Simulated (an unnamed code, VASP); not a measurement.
## One calculation of EuS, two programs

File INCAR:

```
PREC     = Accurate       # precision mode
ENCUT    = 520            # plane-wave cutoff, eV
EDIFF    = 1E-6           # SCF threshold, eV
ISMEAR   = 0              # smearing method
SIGMA    = 0.01           # smearing width, eV
LREAL    = False          # projectors in reciprocal space
LASPH    = True           # aspherical terms in the spheres
NELM     = 150            # most SCF steps
ALGO     = Normal         # electronic algorithm
ISIF     = 2              # what is computed and relaxed
LWAVE    = False          # write WAVECAR
LCHARG   = True           # write CHGCAR
ISPIN    = 2              # spin polarisation
MAGMOM   = 7 7 7 7 0 0 0 0 # initial moments
LORBIT   = 11             # projections on sites
LMAXMIX  = 6              # l up to which the mixer works
GGA      = PE             # functional
LELF     = True           # ELF
LVHAR    = True         
NBANDS   = 60             # bands
```

Contents of KPOINTS:

```
Automatic mesh
0
Gamma
  1 1 1
```

File POSCAR:

```
EuS
1.0
   11.9100000000      0.0000000000      0.0000000000
    0.0000000000     11.9100000000      0.0000000000
    0.0000000000      0.0000000000     11.9100000000
Eu S
4 4
Direct
    0.6175214100      0.6175214100      0.6175214100
    0.6175214100      0.3827674200      0.3827674200
    0.3827674200      0.6175214100      0.3827674200
    0.3827674200      0.3827674200      0.6175214100
    0.6224550800      0.6224550800      0.3778337500
    0.6224550800      0.3778337500      0.6224550800
    0.3778337500      0.6224550800      0.6224550800
    0.3778337500      0.3778337500      0.3778337500
```

Input for the unnamed code:

```yaml
crystal:
  lattice:
    - [11.91, 0.0, 0.0]
    - [0.0, 11.91, 0.0]
    - [0.0, 0.0, 11.91]
  atoms:
    - { symbol: Eu, position: [0.61752141, 0.61752141, 0.61752141], spin: 7.0 }
    - { symbol: Eu, position: [0.61752141, 0.38276742, 0.38276742], spin: 7.0 }
    - { symbol: Eu, position: [0.38276742, 0.61752141, 0.38276742], spin: 7.0 }
    - { symbol: Eu, position: [0.38276742, 0.38276742, 0.61752141], spin: 7.0 }
    - { symbol: S, position: [0.62245508, 0.62245508, 0.37783375] }
    - { symbol: S, position: [0.62245508, 0.37783375, 0.62245508] }
    - { symbol: S, position: [0.37783375, 0.62245508, 0.62245508] }
    - { symbol: S, position: [0.37783375, 0.37783375, 0.37783375] }
basis:
  ecutwfc: 420
  ecutrho_ratio: 4
kpoints:
  mp_grid: { grid: [1, 1, 1] }
hamiltonian:
  xc: pbe
scf:
  occupations: { method: gaussian, width: 0.01 }
output:
  forces: true
  eigenvalues: true
  populations: true
  hubbard: { sites: [{ species: Eu, l: f }] }
magnetization:
  spin_polarized: true
```

Alike in both runs: task single point; functional PBE; k mesh 1 × 1 × 1; occupations gaussian, width 0.01 eV; collinear spin.

|  | VASP | unnamed code |
| --- | --- | --- |
| version | VASP 6.6.1 | unnamed code |
| potentials or method | VASP PAW PBE potentials, release 64 (Eu, S), cutoff 520 eV | scalar-relativistic, plane waves, PAW |
| valence electrons in the cell | 92 | 92 |

The unnamed code gave:

```
rms of the force components (eV/Å)                            : 0.503
net moment per atom (μB)                                      : 3.50
size of the moment on the site where the two differ most (μB) : 6.83
```

Problem. What did VASP give for the same quantities?

Solution. rms of the force components (eV/Å): 0.518; net moment per atom (μB): 3.50; size of the moment on the site where the two differ most (μB): 6.68.

Site moments also hang on the region over which each program counts them. Atom by atom the forces differ by 0.015 eV/Å (rms over components). The unnamed code's warnings: stability check not made, symmetry narrowed by open shell.

Neither program's run includes spin-orbit coupling.

How long it took:

- unnamed code: 12 s of wall time on 4 threads of an AMD EPYC 7R43 (Zen 3), started by `dft run input.yaml --threads 4 --pin off --max-ram 8192MiB --backend cpu --events-out ev --progress --plain --runs-dir out`.

Each run was timed once on a shared host, so it is rough. A run may also have computed things that aren't shown. The unnamed code was a development build. These times show the scale of the cost.

Refining the calculation:

The output of the VASP run above holds a warning:

```
Your highest band is occupied at some k-points! Unless you are
performing a calculation for an insulator or semiconductor, without
unoccupied bands, you have included TOO FEW BANDS!! Please increase
the parameter NBANDS in file INCAR to ensure that the highest band
is unoccupied at all k-points. It is always recommended to include
a few unoccupied bands to accelerate the convergence of
molecular-dynamics runs (even for insulators or semiconductors),
since the presence of unoccupied bands improves wavefunction
prediction and helps to suppress 'band-crossings'.
```

With 60 bands the highest one wasn't always empty. A run without an empty band can't tell whether further states should be occupied, and if they should, its results are off.

So the calculation was run again with this line in the INCAR, and nothing else changed:

```
NBANDS = 84
```

The warning no longer appears.

|  | first run | second run |
| --- | --- | --- |
| size of the cell's net moment (μB) | 28.00 | 28.00 |
| largest force on an atom (eV/Å) | 1.041 | 1.041 |

Here the values hardly move, which could only be known by checking.

Both runs used VASP 6.6.1, the later one in a build with local bug fixes.
